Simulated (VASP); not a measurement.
# Mesh, vacuum, cutoff and functional for Ba(111)

How far does the level below the vacuum of Ba(111) depend on the numerical settings, and how far on the functional?

Main program and level: VASP 6.6.1; PBEsol; plane waves and PAW (Ba_sv), in the first sound run; inputs show where later runs differ.

## Step 1: Starting point

The cell holds 11 atoms: 11 Ba. Its edges and angles: a = 7.099 Å, b = 7.099 Å, c = 32.491 Å, α = 90.0°, β = 90.0°, γ = 60.0°. Vacuum lies along c.

As a file:

```xyz
11
Lattice="7.0994 0.0000 0.0000 3.5497 6.1482 0.0000 0.0000 0.0000 32.4915" Properties=species:S:1:pos:R:3
Ba    7.0994    4.0988    9.0000
Ba    0.0000    0.0000   10.4491
Ba    3.5497    2.0494   11.8983
Ba    7.0994    4.0988   13.3474
Ba    0.0000    0.0000   14.7966
Ba    3.5497    2.0494   16.2457
Ba    7.0994    4.0988   17.6949
Ba    0.0000    0.0000   19.1440
Ba    3.5497    2.0494   20.5932
Ba    7.0994    4.0988   22.0423
Ba    0.0000    0.0000   23.4915
```

## Step 2: The base run

The base run sets the number that all others are held against.

INCAR reads:

```
SYSTEM = Ba
PREC = Normal
ENCUT = 350
EDIFF = 1E-06
NELM = 120
ISMEAR = 1
SIGMA = 0.1
LREAL = .FALSE.
ALGO = Normal
GGA = PS
NBANDS = 68
LORBIT = 11
LWAVE = .FALSE.
LCHARG = .FALSE.
KPAR = 4
IDIPOL = 3
LDIPOL = .TRUE.
DIPOL = 0.5 0.5 0.5
LVHAR = .TRUE.
LVACPOTAV = .TRUE.
NEDOS = 1500
```

POSCAR reads:

```
Ba
1.0
    7.0993520831      0.0000000000      0.0000000000
    3.5496760416      6.1482192544      0.0000000000
    0.0000000000      0.0000000000     32.4914917567
Ba
11
Direct
    0.6666666667      0.6666666667      0.2769955922
    0.0000000000      0.0000000000      0.3215964737
    0.3333333333      0.3333333333      0.3661973553
    0.6666666667      0.6666666667      0.4107982369
    0.0000000000      0.0000000000      0.4553991184
    0.3333333333      0.3333333333      0.5000000000
    0.6666666667      0.6666666667      0.5446008816
    0.0000000000      0.0000000000      0.5892017631
    0.3333333333      0.3333333333      0.6338026447
    0.6666666667      0.6666666667      0.6784035263
    0.0000000000      0.0000000000      0.7230044078
```

KPOINTS reads:

```
Automatic mesh
0
Gamma
6 6 1
0 0 0
```

The projector-augmented-wave data sets are Ba_sv (PBE family, release 64).

The run is started by

```sh
mpirun -np 4 vasp_std
```

The log of the run:

```text
[banner, memory and clock lines left out]
running    4 mpi-ranks, on    1 nodes
 distrk:  each k-point on    1 cores,    4 groups
 distr:  one band on    1 cores,    1 groups

 POSCAR found type information on POSCAR Ba
 POSCAR found :  1 types and      11 ions
|                                                                             |
|               ----> ADVICE to this user running VASP <----                  |
|                                                                             |
|     You enforced a specific xc type in the INCAR file but a different       |
|     [... a line on the potential file left out ...]
|     I HOPE YOU KNOW WHAT YOU ARE DOING!                                     |
|                                                                             |

 LDA part: xc-table for (Slater+PW92), standard interpolation
 POSCAR, INCAR and KPOINTS ok, starting setup
 FFT: planning ... GRIDC
 FFT: planning ... GRID_SOFT
 FFT: planning ... GRID
 WAVECAR not read
 entering main loop
       N       E                     dE             d eps       ncg     rms          rms(c)
DAV:   1     0.983241102089E+03    0.98324E+03   -0.33751E+04  1088   0.887E+02
DAV:   2     0.105805467122E+03   -0.87744E+03   -0.86552E+03  1340   0.239E+02
DAV:   3    -0.168566558853E+02   -0.12266E+03   -0.12151E+03  1308   0.948E+01
DAV:   4    -0.238910631473E+02   -0.70344E+01   -0.69393E+01  1440   0.204E+01
DAV:   5    -0.241459772798E+02   -0.25491E+00   -0.25285E+00  1512   0.421E+00    0.610E+00
DAV:   6    -0.243557187155E+02   -0.20974E+00   -0.26978E+01  1376   0.109E+01    0.660E+00
DAV:   7    -0.212898887877E+02    0.30658E+01   -0.16847E+01  1368   0.553E+00    0.321E+00
DAV:   8    -0.210284572966E+02    0.26143E+00   -0.34805E+00  1236   0.290E+00    0.802E-01
DAV:   9    -0.210471433077E+02   -0.18686E-01   -0.34674E-01  1288   0.785E-01    0.426E-01
DAV:  10    -0.210387205327E+02    0.84228E-02   -0.44520E-02  1328   0.371E-01    0.218E-01
DAV:  11    -0.210304584778E+02    0.82621E-02   -0.24584E-02  1256   0.228E-01    0.133E-01
DAV:  12    -0.210314443769E+02   -0.98590E-03   -0.47188E-03  1320   0.109E-01    0.809E-02
DAV:  13    -0.210362393918E+02   -0.47950E-02   -0.38229E-03  1168   0.120E-01    0.443E-02
DAV:  14    -0.210381314230E+02   -0.18920E-02   -0.12069E-03  1296   0.447E-02    0.390E-02
DAV:  15    -0.210399469694E+02   -0.18155E-02   -0.71005E-04  1224   0.532E-02    0.175E-02
DAV:  16    -0.210408132909E+02   -0.86632E-03   -0.42308E-04  1248   0.265E-02    0.109E-02
DAV:  17    -0.210410586632E+02   -0.24537E-03   -0.80291E-05  1224   0.167E-02    0.752E-03
DAV:  18    -0.210411632279E+02   -0.10456E-03   -0.56560E-05  1088   0.990E-03    0.396E-03
DAV:  19    -0.210412005034E+02   -0.37276E-04   -0.13559E-05   936   0.561E-03    0.174E-03
DAV:  20    -0.210412157912E+02   -0.15288E-04   -0.82205E-06   912   0.336E-03    0.881E-04
DAV:  21    -0.210412197619E+02   -0.39707E-05   -0.12322E-06   928   0.146E-03    0.624E-04
DAV:  22    -0.210412253991E+02   -0.56372E-05   -0.73231E-07   808   0.107E-03    0.511E-04
DAV:  23    -0.210412301645E+02   -0.47654E-05   -0.38874E-07   800   0.715E-04    0.282E-04
DAV:  24    -0.210412341664E+02   -0.40019E-05   -0.19837E-07   744   0.498E-04    0.196E-04
DAV:  25    -0.210412382008E+02   -0.40344E-05   -0.25520E-07   760   0.612E-04    0.117E-04
DAV:  26    -0.210412392428E+02   -0.10420E-05   -0.75605E-08   720   0.340E-04    0.698E-05
DAV:  27    -0.210412395040E+02   -0.26127E-06   -0.32766E-08   704   0.193E-04
|                                                                             |
|           W    W    AA    RRRRR   N    N  II  N    N   GGGG   !!!           |
|           W    W   A  A   R    R  NN   N  II  NN   N  G    G  !!!           |
|           W    W  A    A  R    R  N N  N  II  N N  N  G       !!!           |
|           W WW W  AAAAAA  RRRRR   N  N N  II  N  N N  G  GGG   !            |
|           WW  WW  A    A  R   R   N   NN  II  N   NN  G    G                |
|           W    W  A    A  R    R  N    N  II  N    N   GGGG   !!!           |
|                                                                             |
|     Did not find any points to average over, which means that no vacuum     |
|     field-free region was found. Please increase the size of  your cell     |
|     in the dimension of the dipole correction to obtain accurate            |
|     workfunction values.                                                    |
|                                                                             |

   1 F= -.21041240E+02 E0= -.21045622E+02  d E =0.131465E-01
```

Elapsed: 2.6 min, on 4 MPI ranks of Intel Xeon Platinum 8375C at 2.90GHz (Ice Lake), shared host; peak memory 2.1 GiB; 10 min of CPU time.

The logs omit lines about the potential files and the build; timing stands in the text.

OUTCAR, selected parts (step 2):

```text
ion  position               nearest neighbor table
   1  0.667  0.667  0.277-   2 4.35   2 4.35   2 4.35   4 4.35
   2  0.000  0.000  0.322-   1 4.35   1 4.35   1 4.35   3 4.35   5 4.35   3 4.35   3 4.35
   3  0.333  0.333  0.366-   4 4.35   4 4.35   2 4.35   6 4.35   2 4.35   2 4.35   4 4.35
   4  0.667  0.667  0.411-   5 4.35   5 4.35   5 4.35   3 4.35   3 4.35   1 4.35   7 4.35   3 4.35

  LATTYP: Found a hexagonal cell.
 ALAT       =     7.0993520831
 C/A-ratio  =     4.5766840940

 Subroutine GETGRP returns: Found 12 space group operations
 (whereof  6 operations were pure point group operations)

The static configuration has the point symmetry C_3v.
 The point group associated with its full space group is D_3d.

 Found      7 irreducible k-points:

   k-points           NKPTS =      7   k-points in BZ     NKDIM =      7   number of bands    NBANDS=     68

   dimension x,y,z NGX =    32 NGY =   32 NGZ =  150
   dimension x,y,z NGXF=    64 NGYF=   64 NGZF=  300

   ENCUT  =  350.0 eV  25.72 Ry    5.07 a.u.  10.83 10.83 49.56*2*pi/ulx,y,z

   NELECT =     110.0000    total number of electrons

 k-points in reciprocal lattice and weights: Automatic mesh
   0.00000000  0.00000000  0.00000000       0.028
   0.16666667 -0.00000000  0.00000000       0.167
   0.33333333 -0.00000000  0.00000000       0.167
   0.50000000  0.00000000  0.00000000       0.083
   0.33333333  0.16666667  0.00000000       0.167
   0.50000000  0.16666667  0.00000000       0.333
  -0.33333333  0.33333333  0.00000000       0.056

 dipolmoment           0.000000      0.000000      0.000010 electrons x Angstroem

 average (electrostatic) potential at core
       1 -42.2146       2 -41.5974       3 -41.3298       4 -41.1796       5 -41.2647
       6 -41.2810       7 -41.2647       8 -41.1796       9 -41.3298      10 -41.5974
      11 -42.2146

 E-fermi :  -0.3630

 k-point     1 :       0.0000    0.0000    0.0000
  band No.  band energies     occupation
    ...
     49      -0.8113      2.00000
     50      -0.8113      2.00000
     51      -0.5798      2.00894
     52      -0.5599      2.01764
     53      -0.5599      2.01764
     54      -0.2076     -0.05044
     55      -0.2076     -0.05044
     56      -0.1567     -0.01298
     57      -0.1318     -0.00514
     58      -0.0622     -0.00018
    ...

 k-point     2 :       0.1667   -0.0000    0.0000
  band No.  band energies     occupation
    ...
     51      -0.6801      2.00007
     52      -0.6001      2.00404
     53      -0.5605      2.01729
     54      -0.4622      2.04860
     55      -0.4473      2.00053
     56      -0.3091      0.21844
     57      -0.1918     -0.03606
     58      -0.1338     -0.00559
     59      -0.0429     -0.00006
     60       0.0546     -0.00000
    ...

 k-point     3 :       0.3333   -0.0000    0.0000
  band No.  band energies     occupation
    ...
     52      -0.7842      2.00000
     53      -0.6476      2.00043
     54      -0.5655      2.01475
     55      -0.4356      1.93758
     56      -0.3338      0.52830
     57      -0.2666     -0.04185
     58      -0.1926     -0.03672
     59       0.0506     -0.00000
     60       0.0602     -0.00000
     61       0.1168     -0.00000
    ...

  Total       -3.1990395     -3.1990395     -3.5363806     -0.0000000      0.0000000      0.0000000
  in kB       -3.6140360     -3.6140360     -3.9951388     -0.0000000      0.0000000      0.0000000
  external PRESSURE =      -3.7410703 kB  Pullay stress =       0.0000000 kB

  energy-cutoff  :      350.00
  volume of cell :     1418.20
      direct lattice vectors                 reciprocal lattice vectors
     7.099352083  0.000000000  0.000000000     0.140857925 -0.081324361  0.000000000
     3.549676042  6.148219254  0.000000000     0.000000000  0.162648721  0.000000000
     0.000000000  0.000000000 32.491491757     0.000000000  0.000000000  0.030777288

 POSITION                                       TOTAL-FORCE (eV/Angst)
 -----------------------------------------------------------------------------------
      7.09935      4.09881      9.00000         0.000000     -0.000000      0.114342
      0.00000      0.00000     10.44915        -0.000000     -0.000000      0.321933
      3.54968      2.04941     11.89830        -0.000000      0.000000     -0.140123
      7.09935      4.09881     13.34745         0.000000      0.000000     -0.118747
      0.00000      0.00000     14.79660        -0.000000      0.000000      0.012817
      3.54968      2.04941     16.24575         0.000000      0.000000      0.000000
      7.09935      4.09881     17.69490         0.000000     -0.000000     -0.012817
      0.00000      0.00000     19.14404        -0.000000      0.000000      0.118747
      3.54968      2.04941     20.59319         0.000000      0.000000      0.140123
      7.09935      4.09881     22.04234         0.000000      0.000000     -0.321933
      0.00000      0.00000     23.49149        -0.000000      0.000000     -0.114342
 -----------------------------------------------------------------------------------
    total drift:                               -0.000000     -0.000000      0.000352

  FREE ENERGIE OF THE ION-ELECTRON SYSTEM (eV)
  ---------------------------------------------------
  free  energy   TOTEN  =       -21.0412395040 eV

  energy  without entropy=      -21.0543859903  energy(sigma->0) =      -21.04562167

 vacuum level on the upper side and lower side of the slab         1.991         1.991

 total charge
# of ion       s       p       d       tot
------------------------------------------
    1        2.087   5.545   0.204   7.835
    2        2.070   5.542   0.260   7.872
    3        2.064   5.541   0.264   7.869
    4        2.064   5.536   0.282   7.882
    5        2.066   5.540   0.272   7.877
    6        2.067   5.540   0.269   7.877
    7        2.066   5.540   0.272   7.877
    8        2.064   5.536   0.282   7.882
    9        2.064   5.541   0.264   7.869
   10        2.070   5.542   0.260   7.872
   11        2.087   5.545   0.204   7.835
--------------------------------------------------
tot         22.769  60.946   2.832  86.547

[... 3 further parts left out ...]
```

Harder data sets than Ba_sv exist (the GW ones), and pressures, volumes and forces can shift noticeably with them. The PAW data sets were made with PBE, which is usual practice but a small mismatch for other functionals.

This step gave:

```
electronic cycles                               : 27
electrons                                       : 110
free energy (TOTEN)                             : -21.04 eV
energy at zero smearing                         : -21.05 eV
Fermi energy                                    : -0.363 eV
labelled metallic, from the levels on this mesh : yes
dipole moment                                   : 0, 0, 1.00e-5 e·Å
vacuum levels                                   : 1.991, 1.991 eV
work functions of the upper and lower face      : 2.354, 2.354 eV
highest filled level below the vacuum           : 2.354 eV
```

Zero at the Fermi level. Planar average of the electrostatic potential against height:

height (Å), planar average of the electrostatic potential (eV) and a bar from the least value:
```
        0       2.35 ##############################
        1       2.35 ##############################
        2       2.35 ##############################
        3       2.35 ##############################
        4       2.35 ##############################
        5       2.34 ##############################
        6       2.29 ##############################
        7       2.00 ###########################
        8       0.67 ##################
        9      -1.49 ##
       10      -1.80 
       11      -1.54 ##
       12      -1.48 ##
       13      -1.51 ##
       14      -1.51 ##
       15      -1.56 ##
       16      -1.54 ##
       17      -1.50 ##
       18      -1.55 ##
       19      -1.54 ##
       20      -1.45 ##
       21      -1.49 ##
       22      -1.70 #
       23      -1.78 
       24      -0.52 #########
       25       1.59 ########################
       26       2.20 #############################
       27       2.33 ##############################
       28       2.35 ##############################
       29       2.35 ##############################
       30       2.35 ##############################
       31       2.35 ##############################
       32       2.35 ##############################
```

Density of states in the PAW spheres, an atom over height of the layer and energy from the Fermi level.

Values in states/eV, 22 rows by 11 columns, each cell a mean:
```
1.06 0.87 0.50 0.59 0.59 0.63 0.59 0.59 0.50 0.87 1.06
0.59 0.58 0.42 0.33 0.36 0.39 0.36 0.33 0.42 0.58 0.59
0.36 0.42 0.43 0.45 0.41 0.41 0.41 0.45 0.43 0.42 0.36
0.21 0.24 0.26 0.27 0.28 0.27 0.28 0.27 0.26 0.24 0.21
0.10 0.11 0.10 0.11 0.10 0.11 0.10 0.11 0.10 0.11 0.10
0.05 0.06 0.06 0.06 0.06 0.06 0.06 0.06 0.06 0.06 0.05
0.03 0.04 0.04 0.04 0.04 0.03 0.04 0.04 0.04 0.04 0.03
0.01 0.02 0.02 0.02 0.02 0.02 0.02 0.02 0.02 0.02 0.01
0.00 0.00 0.00 0.01 0.01 0.01 0.01 0.01 0.00 0.00 0.00
0.00 0.00 0.00 0.00 0.00 0.00 0.00 0.00 0.00 0.00 0.00
0.00 0.00 0.00 0.00 0.00 0.00 0.00 0.00 0.00 0.00 0.00
0.00 0.00 0.00 0.00 0.00 0.00 0.00 0.00 0.00 0.00 0.00
0.00 0.00 0.00 0.00 0.00 0.00 0.00 0.00 0.00 0.00 0.00
0.00 0.00 0.00 0.00 0.00 0.00 0.00 0.00 0.00 0.00 0.00
0.00 0.00 0.00 0.00 0.00 0.00 0.00 0.00 0.00 0.00 0.00
0.00 0.00 0.00 0.00 0.00 0.00 0.00 0.00 0.00 0.00 0.00
0.00 0.00 0.00 0.00 0.00 0.00 0.00 0.00 0.00 0.00 0.00
0.00 0.00 0.00 0.00 0.00 0.00 0.00 0.00 0.00 0.00 0.00
0.00 0.00 0.00 0.00 0.00 0.00 0.00 0.00 0.00 0.00 0.00
0.00 0.00 0.00 0.00 0.00 0.00 0.00 0.00 0.00 0.00 0.00
0.00 0.00 0.00 0.00 0.00 0.00 0.00 0.00 0.00 0.00 0.00
0.00 0.00 0.00 0.00 0.00 0.00 0.00 0.00 0.00 0.00 0.00
```
Columns: height of the layer (Å) from 9 to 23.5; rows upwards: energy from the Fermi level (eV) from -7.9 to 0.5.

Force by atom:

```
atom  x (eV/Å)  y (eV/Å)  z (eV/Å)   size
 Ba1     0.000     0.000     0.114  0.114
 Ba2     0.000     0.000     0.322  0.322
 Ba3     0.000     0.000    -0.140  0.140
 Ba4     0.000     0.000    -0.119  0.119
 Ba5     0.000     0.000     0.013  0.013
 Ba6     0.000     0.000     0.000  0.000
 Ba7     0.000     0.000    -0.013  0.013
 Ba8     0.000     0.000     0.119  0.119
 Ba9     0.000     0.000     0.140  0.140
Ba10     0.000     0.000    -0.322  0.322
Ba11     0.000     0.000    -0.114  0.114
```

The highest filled level lies 2.35 eV below the vacuum at the upper face.

Only the dipole across the slab is computed (IDIPOL = 3); zeros along the plane are no results.

The map of layer states is cut here 0.5 eV above the Fermi level, so it leaves out the states above that.

(Part 1 of 6 ends here.)

[Lines on the potential files, build, host, timing and source positions are cut from VASP's logs without a mark.]

[Logs are printed without paths, hosts, clocks, repeated set-up lines and the standing remarks that a program may print on its own settings, such as how far it seeks lower states.]

[Hosts, paths, dates, database ids (printed as entryN), source tags and the programs' standing remarks are cut or masked in the printed files.]

[Runs that stopped without an error message from VASP are left out.]

[In band tables of VASP the shares of atoms and orbitals are scaled to a sum of 1 inside the atoms' spheres.]
